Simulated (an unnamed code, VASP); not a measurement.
# ZnSe (Stilleite) in two plane-wave programs, part 2 of 2

Aim: how closely do two programs agree when they are given the same cell, functional and k mesh? The cell is taken from a series of runs on this material, whose earlier steps may have relaxed, scaled, displaced or heated it; both programs get it as it stands.

VASP 6.6.1 and the unnamed code.

So far: Starting point; the unnamed code: G0W0 gap, PBE0 form with 15 % exact exchange.

## (3) VASP: G0W0 gap, PBE0 form with 15 % exact exchange

Level of this step: G0W0 on PBE0; plane waves and PAW (Zn_sv_GW, Se_GW) (VASP).

The same cell, functional and mesh now go to VASP, with its own data sets.

Lines of VASP's logs that name or quote its potential files are left out.

The run reads the wave functions of an earlier VASP run, which isn't shown here.

Contents of INCAR:

```
SYSTEM = ZnSe
PREC = Accurate
ENCUT = 430
ISMEAR = 0
SIGMA = 0.01
LREAL = .FALSE.
LHFCALC = .TRUE.
AEXX = 0.25
GGA = PE
LASPH = .TRUE.
NBANDS = 208
PRECFOCK = Fast
ALGO = EVGW0
NELMGW = 1
ENCUTGW = 150
NOMEGA = 64
NBANDSGW = 24
LWAVE = .FALSE.
LCHARG = .FALSE.
```

Contents of POSCAR:

```
ZnSe
1.0
    0.0000000000      2.8338000000      2.8338000000
    2.8338000000      0.0000000000      2.8338000000
    2.8338000000      2.8338000000      0.0000000000
Zn Se
1 1
Direct
    0.0000000000      0.0000000000      0.0000000000
    0.2500000000      0.2500000000      0.2500000000
```

Contents of KPOINTS:

```
Automatic mesh
0
Gamma
6 6 6
0 0 0
```

The projector-augmented-wave data sets are Zn_sv_GW and Se_GW (PBE family, release 64).

Launch:

```bash
$ mpirun -np 8 vasp_std
```

Numbers of over 12 decimals in the logs are rounded to 6 here.

The program printed:

```text
[banner, memory and clock lines left out]
running    8 mpi-ranks, on    1 nodes
 distrk:  each k-point on    8 cores,    1 groups
 distr:  one band on    1 cores,    8 groups

 POSCAR found type information on POSCAR ZnSe
 POSCAR found :  2 types and       2 ions
|                                                                             |
|           W    W    AA    RRRRR   N    N  II  N    N   GGGG   !!!           |
|           W    W   A  A   R    R  NN   N  II  NN   N  G    G  !!!           |
|           W    W  A    A  R    R  N N  N  II  N N  N  G       !!!           |
|           W WW W  AAAAAA  RRRRR   N  N N  II  N  N N  G  GGG   !            |
|           WW  WW  A    A  R   R   N   NN  II  N   NN  G    G                |
|           W    W  A    A  R    R  N    N  II  N    N   GGGG   !!!           |
|                                                                             |
|     For optimal performance we recommend to set                             |
|       NCORE = 2 up to number-of-cores-per-socket                            |
|     NCORE specifies how many cores store one orbital (NPAR=cpu/NCORE).      |
|     This setting can greatly improve the performance of VASP for DFT.       |
|     The default, NCORE=1 might be grossly inefficient on modern             |
|     multi-core architectures or massively parallel machines. Do your [...]  |
|     Unfortunately you need to use the default for GW and RPA                |
|     calculations (for HF NCORE is supported but not extensively tested      |
|     yet).                                                                   |
|                                                                             |

|                                                                             |
|           W    W    AA    RRRRR   N    N  II  N    N   GGGG   !!!           |
|           W    W   A  A   R    R  NN   N  II  NN   N  G    G  !!!           |
|           W    W  A    A  R    R  N N  N  II  N N  N  G       !!!           |
|           W WW W  AAAAAA  RRRRR   N  N N  II  N  N N  G  GGG   !            |
|           WW  WW  A    A  R   R   N   NN  II  N   NN  G    G                |
|           W    W  A    A  R    R  N    N  II  N    N   GGGG   !!!           |
|                                                                             |
|     The default for ENCUTGWSOFT is different in this version of VASP.       |
|     please manually set ENCUTGWSOFT =150 in the INCAR file.                 |
|                                                                             |

 LDA part: xc-table for (Slater+PW92), standard interpolation
 found WAVECAR, reading the header
 POSCAR, INCAR and KPOINTS ok, starting setup
 FFT: planning ... GRIDC
 FFT: planning ... GRID_SOFT
 FFT: planning ... GRID
 reading WAVECAR
 the WAVECAR file was read successfully
 initial charge from wavefunction

 The Fermi energy was updated, please check that it is located mid-gap
 values below the HOMO (VB) or above the LUMO (CB) will cause erroneous energies
 E-fermi :   3.0840

 calculate exact exchange contribution
 the WAVEDER file was read successfully
|                                                                             |
|           W    W    AA    RRRRR   N    N  II  N    N   GGGG   !!!           |
|           W    W   A  A   R    R  NN   N  II  NN   N  G    G  !!!           |
|           W    W  A    A  R    R  N N  N  II  N N  N  G       !!!           |
|           W WW W  AAAAAA  RRRRR   N  N N  II  N  N N  G  GGG   !            |
|           WW  WW  A    A  R   R   N   NN  II  N   NN  G    G                |
|           W    W  A    A  R    R  N    N  II  N    N   GGGG   !!!           |
|                                                                             |
|     Automatic setting of frequency mesh for GW failed. Frequency mesh       |
|     properly not suitable for determining QP energies. Consider             |
|     increasing number of kpoints.                                           |
|                                                                             |

energies w=
    0.000    0.000    1.419    0.000    2.835    0.000    4.244    0.000
    5.645    0.000    7.035    0.000    8.411    0.000    9.772    0.000
   11.117    0.000   12.444    0.000   13.754    0.000   15.046    0.000
   16.321    0.000   17.578    0.000   18.820    0.000   20.048    0.000
   21.262    0.000   22.465    0.000   23.658    0.000   24.844    0.000
   26.024    0.000   27.201    0.000   28.377    0.000   29.555    0.000
   30.737    0.000   31.926    0.000   33.125    0.000   34.337    0.000
   35.566    0.000   36.816    0.000   38.089    0.000   39.391    0.000
   40.725    0.000   42.097    0.000   43.513    0.000   44.979    0.000
   46.501    0.000   48.087    0.000   49.747    0.000   51.489    0.000
   53.325    0.000   55.269    0.000   57.336    0.000   59.543    0.000
   61.911    0.000   64.464    0.000   67.231    0.000   70.249    0.000
   73.558    0.000   77.210    0.000   81.271    0.000   85.821    0.000
   90.959    0.000   96.818    0.000  103.566    0.000  111.430    0.000
  120.719    0.000  131.860    0.000  145.470    0.000  162.467    0.000
  184.281    0.000  213.271    0.000  253.621    0.000  313.532    0.000
 responsefunction array rank=     200
 LDA part: xc-table for (Slater+PW92), standard interpolation

 allocating   8 responsefunctions rank=   200
 shmem allocating  64 responsefunctions rank=   200
 response function shared by NCSHMEM nodes    1
 Doing            8  frequencies on each core in blocks of           64
NQ=   1    0.0000    0.0000    0.0000,
|.........|.........|.........|.........|.........|.........|.........|.........
 performed       1254000 updates of chi_q(r,r)
[... 4 lines left out ...]
 total number of BLAS operations        786.56 Gflops
NQ=   3    0.3333    0.0000    0.0000,
|.........|.........|.........|.........|.........|.........|.........|.........
 performed       5120000 updates of chi_q(r,r)
 total number of BLAS operations       1321.76 Gflops
NQ=   4    0.5000    0.0000    0.0000,
|.........|.........|.........|.........|.........|.........|.........|.........
 performed       6814000 updates of chi_q(r,r)
 total number of BLAS operations       1760.89 Gflops
NQ=   5    0.1667    0.1667    0.0000,
|.........|.........|.........|.........|.........|.........|.........|.........
 performed       8747000 updates of chi_q(r,r)
 total number of BLAS operations       2267.71 Gflops
NQ=   6    0.3333    0.1667    0.0000,
|.........|.........|.........|.........|.........|.........|.........|.........
 performed      11539000 updates of chi_q(r,r)
 total number of BLAS operations       3074.15 Gflops
NQ=   7    0.5000    0.1667    0.0000,
|.........|.........|.........|.........|.........|.........|.........|.........
 performed      14331000 updates of chi_q(r,r)
 total number of BLAS operations       3880.60 Gflops
NQ=   8   -0.3333    0.1667    0.0000,
|.........|.........|.........|.........|.........|.........|.........|.........
 performed      17123000 updates of chi_q(r,r)
 total number of BLAS operations       4687.04 Gflops
NQ=   9   -0.1667    0.1667    0.0000,
|.........|.........|.........|.........|.........|.........|.........|.........
 performed      19595000 updates of chi_q(r,r)
 total number of BLAS operations       5356.83 Gflops
NQ=  10    0.3333    0.3333    0.0000,
|.........|.........|.........|.........|.........|.........|.........|.........
 performed      21528000 updates of chi_q(r,r)
 total number of BLAS operations       5939.06 Gflops
NQ=  11    0.5000    0.3333    0.0000,
|.........|.........|.........|.........|.........|.........|.........|.........
 performed      24320000 updates of chi_q(r,r)
 total number of BLAS operations       6762.58 Gflops
NQ=  12   -0.3333    0.3333    0.0000,
|.........|.........|.........|.........|.........|.........|.........|.........
 performed      26792000 updates of chi_q(r,r)
 total number of BLAS operations       7447.00 Gflops
NQ=  13    0.5000    0.5000    0.0000,
|.........|.........|.........|.........|.........|.........|.........|.........
 performed      28346000 updates of chi_q(r,r)
 total number of BLAS operations       7895.91 Gflops
NQ=  14    0.5000    0.3333    0.1667,
|.........|.........|.........|.........|.........|.........|.........|.........
 performed      31437000 updates of chi_q(r,r)
 total number of BLAS operations       8779.48 Gflops
NQ=  15   -0.3333    0.3333    0.1667,
|.........|.........|.........|.........|.........|.........|.........|.........
 performed      34369000 updates of chi_q(r,r)
 total number of BLAS operations       9662.32 Gflops
NQ=  16   -0.3333    0.5000    0.1667,
|.........|.........|.........|.........|.........|.........|.........|.........
 performed      36851000 updates of chi_q(r,r)
 total number of BLAS operations      10425.38 Gflops
 resolving degeneracies of screened two electron integrals

 calculate QP shifts <psi_nk| G(iteration)W_0 |psi_nk>: iteration 1
 entering main loop
```

Parts of OUTCAR (step 3):

```text
ion  position               nearest neighbor table
   1  0.000  0.000  0.000-   2 2.45   2 2.45   2 2.45   2 2.45
   2  0.250  0.250  0.250-   1 2.45   1 2.45   1 2.45   1 2.45

  LATTYP: Found a face centered cubic cell.
 ALAT       =     5.6676000000

 Subroutine GETGRP returns: Found 24 space group operations
 (whereof 24 operations were pure point group operations)

The static configuration has the point symmetry T_d .

 Found     16 irreducible k-points:

   k-points           NKPTS =     16   k-points in BZ     NKDIM =    216   number of bands    NBANDS=    208

   dimension x,y,z NGX =    28 NGY =   28 NGZ =   28
   dimension x,y,z NGXF=    56 NGYF=   56 NGZF=   56

   ENCUT  =  430.0 eV  31.60 Ry    5.62 a.u.   6.78  6.78  6.78*2*pi/ulx,y,z

   NELECT =      26.0000    total number of electrons

  energy-cutoff  :      430.00
  volume of cell :       45.51
      direct lattice vectors                 reciprocal lattice vectors
     0.000000000  2.833800000  2.833800000    -0.176441527  0.176441527  0.176441527
     2.833800000  0.000000000  2.833800000     0.176441527 -0.176441527  0.176441527
     2.833800000  2.833800000  0.000000000     0.176441527  0.176441527 -0.176441527

 k-points in reciprocal lattice and weights: Automatic mesh
   0.00000000  0.00000000  0.00000000       0.005
   0.16666667  0.00000000  0.00000000       0.037
   0.33333333  0.00000000  0.00000000       0.037
   0.50000000  0.00000000  0.00000000       0.019
   0.16666667  0.16666667  0.00000000       0.028
   0.33333333  0.16666667  0.00000000       0.111
   0.50000000  0.16666667  0.00000000       0.111
  -0.33333333  0.16666667  0.00000000       0.111
  -0.16666667  0.16666667  0.00000000       0.056
[...]
-0.33333333  0.33333333  0.16666667       0.111
  -0.33333333  0.50000000  0.16666667       0.056

 E-fermi :   3.0840

 QP shifts <psi_nk| G(iteration)W_0 |psi_nk>: iteration 1
 for sc-GW calculations column KS-energies equals QP-energies in previous step
 and V_xc(KS)=  KS-energies - (<T + V_ion + V_H > + <T+V_H+V_ion>^1  + <V_x>^1)
 k-point   1 :       0.0000    0.0000    0.0000
  band No.  KS-energies  QP-energies   sigma(KS)   V_xc(KS)     V^pw_x(r,r')   Z            occupation Imag(sigma)
    ...
     10      -6.4036      -6.4639     -34.8043     -34.7242     -42.9094       0.7523       2.0000       0.7747
     11       1.5671       1.3447     -15.6769     -15.4055     -17.2034       0.8193       2.0000       0.2989
     12       1.5671       1.3447     -15.6769     -15.4055     -17.2034       0.8193       2.0000       0.2989
     13       1.5671       1.3447     -15.6769     -15.4055     -17.2034       0.8193       2.0000       0.2989
     14       4.6009       4.6759      -9.9679     -10.0573      -6.5387       0.8389       0.0000      -0.2986
     15       9.2314       9.2300      -9.4656      -9.4639      -5.5783       0.8331       0.0000      -0.4093
     16       9.2314       9.2300      -9.4656      -9.4639      -5.5783       0.8331       0.0000      -0.4093
     17       9.2314       9.2300      -9.4656      -9.4639      -5.5783       0.8331       0.0000      -0.4093
    ...

 k-point   2 :       0.1667    0.0000    0.0000
  band No.  KS-energies  QP-energies   sigma(KS)   V_xc(KS)     V^pw_x(r,r')   Z            occupation Imag(sigma)
    ...
     10      -6.4054      -6.4654     -34.7948     -34.7149     -42.9004       0.7513       2.0000       0.7753
     11      -0.4141      -0.6385     -14.9655     -14.6905     -16.7297       0.8160       2.0000       0.3695
     12       1.2994       1.0656     -15.4277     -15.1423     -16.9751       0.8190       2.0000       0.3082
     13       1.2994       1.0656     -15.4277     -15.1423     -16.9751       0.8190       2.0000       0.3082
     14       5.8757       5.9361     -10.2403     -10.3127      -6.7289       0.8343       0.0000      -0.3227
     15       9.2750       9.2559      -9.5769      -9.5541      -5.6898       0.8322       0.0000      -0.4232
     16       9.6630       9.6651      -9.5733      -9.5758      -5.6088       0.8316       0.0000      -0.4295
     17       9.6630       9.6651      -9.5733      -9.5758      -5.6088       0.8316       0.0000      -0.4295
    ...

 k-point   3 :       0.3333    0.0000    0.0000
  band No.  KS-energies  QP-energies   sigma(KS)   V_xc(KS)     V^pw_x(r,r')   Z            occupation Imag(sigma)
    ...
     10      -6.3997      -6.4572     -34.8272     -34.7507     -42.9436       0.7524       2.0000       0.7770
     11      -2.8634      -3.1331     -14.5200     -14.1854     -16.9843       0.8057       2.0000       0.5444
     12       0.8408       0.5871     -15.0350     -14.7246     -16.6321       0.8174       2.0000       0.3270
     13       0.8408       0.5871     -15.0350     -14.7246     -16.6321       0.8174       2.0000       0.3270
     14       6.0389       6.0972      -9.9419     -10.0115      -6.3601       0.8363       0.0000      -0.3314
     15       9.9118       9.9034      -9.4370      -9.4269      -5.5079       0.8315       0.0000      -0.4373
     16       9.9118       9.9034      -9.4370      -9.4269      -5.5079       0.8315       0.0000      -0.4373
     17      11.0606      10.9913      -9.2606      -9.1768      -4.9987       0.8260       0.0000      -0.5427
    ...

 k-point   4 :       0.5000    0.0000    0.0000
  band No.  KS-energies  QP-energies   sigma(KS)   V_xc(KS)     V^pw_x(r,r')   Z            occupation Imag(sigma)
    ...
     10      -6.2190      -6.2564     -34.3956     -34.3460     -42.4145       0.7546       2.0000       0.7911
     11      -4.0434      -4.3609     -12.7419     -12.3466     -15.1918       0.8031       2.0000       0.6437
     12       0.6399       0.3777     -14.8616     -14.5403     -16.4800       0.8159       2.0000       0.3355
     13       0.6399       0.3777     -14.8616     -14.5403     -16.4800       0.8159       2.0000       0.3355
     14       5.8878       5.9461      -9.9852     -10.0549      -6.4468       0.8368       0.0000      -0.3257
     15       9.7817       9.7657      -9.3239      -9.3048      -5.4719       0.8329       0.0000      -0.4282
     16       9.7817       9.7657      -9.3239      -9.3048      -5.4719       0.8329       0.0000      -0.4282
     17      11.9929      11.7933      -7.9594      -7.7185      -3.6460       0.8283       0.0000      -0.5946
    ...

[... 4 further parts left out ...]
```

## (4) Comparison

Known differences besides the potentials themselves: exact exchange at q = 0 is treated differently, which shows on coarse meshes; VASP keeps PBE cores, the unnamed code makes them for the functional; fixed occupations in the unnamed code, narrow Gaussian smearing in VASP; the data sets hold 28 valence electrons in the unnamed code (on its PAW soft_1 files) and 26 in VASP; the cutoff is 420 eV in the unnamed code and 430 eV in VASP; the unnamed code integrates over frequency by contour deformation, VASP on a grid of NOMEGA points; the unnamed code's G0W0 levels solve the quasiparticle equation, VASP's are linearised. Total energies have different zeros and are not compared.

Both answers:

```
                   quantity  unnamed  VASP  difference
  G0W0 gap on the mesh (eV)    2.86  3.33       -0.47
Kohn-Sham gap under it (eV)    2.32  3.03       -0.72
```

VASP's log warns that its frequency grid doesn't suit quasiparticle energies on this mesh.

## (5) Summary of results

```json
{
 "difference in G0W0 gap on the mesh (G0W0 gap, PBE0 form with 15 % exact exchange)": "-0.47 eV"
}
```

What this shows: The difference in G0W0 gap on the mesh is -0.47 eV (G0W0 gap, PBE0 form with 15 % exact exchange). The data sets hold unlike numbers of valence electrons (28 in the unnamed code and 26 in VASP), so part of the differences comes from the potentials. Part of the difference in the G0W0 gap can come from VASP's linearised levels. How closely two codes agree says nothing of how well the functional describes the real material.

## Correction: the share of exact exchange, and the frequency grid

The two programs did not start from the same functional. The comparison was meant to have 15 % exact exchange, as the headings say and as the unnamed code was given, but the INCAR of VASP's run of step 3 has AEXX = 0.25. That is a valid input, so VASP had no reason to object, and the first comparison says nothing about the programs. The ground state, the empty bands and the GW step all have to be run again with the right share.

The frequency grid needs mending too. The log has this warning:

```text
 -----------------------------------------------------------------------------
|                                                                             |
|           W    W    AA    RRRRR   N    N  II  N    N   GGGG   !!!           |
|           W    W   A  A   R    R  NN   N  II  NN   N  G    G  !!!           |
|           W    W  A    A  R    R  N N  N  II  N N  N  G       !!!           |
|           W WW W  AAAAAA  RRRRR   N  N N  II  N  N N  G  GGG   !            |
|           WW  WW  A    A  R   R   N   NN  II  N   NN  G    G                |
|           W    W  A    A  R    R  N    N  II  N    N   GGGG   !!!           |
|                                                                             |
|     Automatic setting of frequency mesh for GW failed. Frequency mesh       |
|     properly not suitable for determining QP energies. Consider             |
|     increasing number of kpoints.                                           |
|                                                                             |
 -----------------------------------------------------------------------------
```

The input set NOMEGA = 64 and nothing else about the grid, which reaches 314 eV with a spacing of 1.35 eV near 10 eV. Its first step, 1.42 eV, is too large beside a starting gap of 3.03 eV. The warning suggests more k points, but the grid itself can be refined on the same mesh. A coarse grid also brings a wide broadening, because the default CSHIFT goes as OMEGAMAX/NOMEGA, and that shifts the quasiparticle levels.

The cure is more frequencies, with the end of the grid's dense part (OMEGAMAX) set by hand. CSHIFT is fixed as well, or the broadening would change with every grid. After a fresh ground state and empty bands, the GW step runs with these changes:

```diff
-AEXX = 0.25
+AEXX = 0.15
-NOMEGA = 64
+NOMEGA = 384
+MAXMEM = 1400
+OMEGAMAX = 30
+CSHIFT = 0.2
```

MAXMEM only caps each rank's memory. Started by `mpirun -np 26 vasp_std`, it gives these band edges in OUTCAR:

```text
 k-point   1 :       0.0000    0.0000    0.0000
  band No.  KS-energies  QP-energies   sigma(KS)   V_xc(KS)     V^pw_x(r,r')   Z            occupation Imag(sigma)
    ...
     13       1.9789       1.5640     -15.7115     -15.1877     -17.4163       0.7921       2.0000       0.0249
     14       4.2889       4.3773     -10.3694     -10.4774      -6.7454       0.8182       0.0000      -0.0329
```

All runs of the test:

| run | NOMEGA | OMEGAMAX (eV) | CSHIFT (eV) | spacing near 10 eV (eV) | grid warning | gap (eV) |
| --- | --- | --- | --- | --- | --- | --- |
| first run | 64 | default | default | 1.35 | yes | 3.331 |
| with AEXX mended | 64 | default | default | 1.32 | yes | 3.070 |
| test | 192 | 30 | 0.4 | 0.30 | no | 2.826 |
| test | 192 | 30 | 0.2 | 0.30 | no | 2.814 |
| rerun | 384 | 30 | 0.2 | 0.15 | no | 2.813 |

Doubling the grid from 192 to 384 points moves the gap by 1 meV, and the warning is gone. Halving the broadening from 0.4 to 0.2 eV moves it by 11 meV. That leaves about 0.02 eV of doubt from the frequency integration. Differences are taken before rounding. The first run was on 8 MPI ranks of AMD EPYC 9R45 (Zen 5), shared host. The new runs used another build of VASP 6.6.1, on 26 MPI ranks of AMD EPYC (Zen 4) in a virtual machine, shared host.

The quasiparticle gap on this mesh is 2.81 eV, not 3.33 eV: the first set-up put it 0.52 eV (18 %) too high. The reruns keep the bands, response cutoff and k mesh of the first, so they say nothing about convergence in those.

Beside the unnamed code, whose run is unchanged:

| quantity (eV) | unnamed code | VASP, first | VASP, rerun | difference, first | difference, rerun |
| --- | --- | --- | --- | --- | --- |
| G0W0 gap | 2.86 | 3.33 | 2.81 | -0.47 | +0.05 |
| starting gap | 2.32 | 3.03 | 2.31 | -0.72 | +0.01 |

The two programs' G0W0 gaps were 0.47 eV apart, and now are 0.05 eV apart. Most of the first difference came from VASP's set-up.

[Lines on the potential files, build, host, timing and source positions are cut from VASP's logs without a mark.]

[Logs are printed without paths, hosts, clocks, repeated set-up lines and the standing remarks that a program may print on its own settings, such as how far it seeks lower states.]

[Hosts, paths, dates, database ids (printed as entryN), source tags and the programs' standing remarks are cut or masked in the printed files.]
